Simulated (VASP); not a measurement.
Input of a VASP 6.6.1 run:

INCAR

```
PREC = Accurate
ENCUT = 600
EDIFF = 1E-7
ISMEAR = 0
SIGMA = 0.2
LREAL = F
LASPH = T
NELM = 60
ALGO = Normal
ISIF = 3
LWAVE = F
LCHARG = F
GGA = PE
IBRION = 2
NSW = 36
EDIFFG = -0.08
```

The input KPOINTS:

```
Automatic mesh
0
Gamma
  6 6 3
```

File POSCAR:

```
Sn2Pb
1.0
    3.6815180700      0.0000000000      0.0000000000
   -1.8407590400      3.1882881700      0.0000000000
    0.0000000000      0.0000000000      7.8231656500
Sn Pb
2 1
Direct
    0.0000000000      0.0000000000      0.2694311700
    0.0000000000      0.0000000000      0.7438638400
    0.0000000000      0.0000000000      0.0061057400
```

Potentials or basis: VASP PAW PBE potentials, release 64 (Sn_d, Pb_d).

Run with:

```sh
$ cat potpaw_PBE.64/Sn_d/POTCAR potpaw_PBE.64/Pb_d/POTCAR > POTCAR
$ mpirun -np 1 vasp_std > vasp.out
```

(1) What does it give for the space group after relaxing (to 0.05 Å)?

(2) Predict the relaxed volume.

Results:

(1) P6/mmm (No. 191).

(2) 30.16 Å³/atom.

Timing: the PBE cell relaxation behind this (3 atoms in its input) took 8 min of wall time on one MPI rank of Intel Xeon Platinum 8259CL (Skylake/Cascade Lake). The host was shared with other jobs.

Checking the settings:

There is a warning in the output of the VASP run above:

```
Your highest band is occupied at some k-points! Unless you are
performing a calculation for an insulator or semiconductor, without
unoccupied bands, you have included TOO FEW BANDS!! Please increase
the parameter NBANDS in file INCAR to ensure that the highest band
is unoccupied at all k-points. It is always recommended to include
a few unoccupied bands to accelerate the convergence of
molecular-dynamics runs (even for insulators or semiconductors),
since the presence of unoccupied bands improves wavefunction
prediction and helps to suppress 'band-crossings'.
```

With 25 bands the highest one wasn't always empty. A run without an empty band can't tell whether further states should be occupied, and if they should, its results are off.

So the calculation was run again with this line in the INCAR, and nothing else changed:

```
NBANDS = 35
```

The warning no longer appears.

|  | first run | second run |
| --- | --- | --- |
| relaxed volume per atom (Å³) | 30.16 | 30.18 |

Here the values hardly move, which could only be known by checking.

Both runs used VASP 6.6.1, the later one in a build with local bug fixes. The second took 9.0 min on one core of an Intel Xeon Platinum 8259CL, on a shared host.
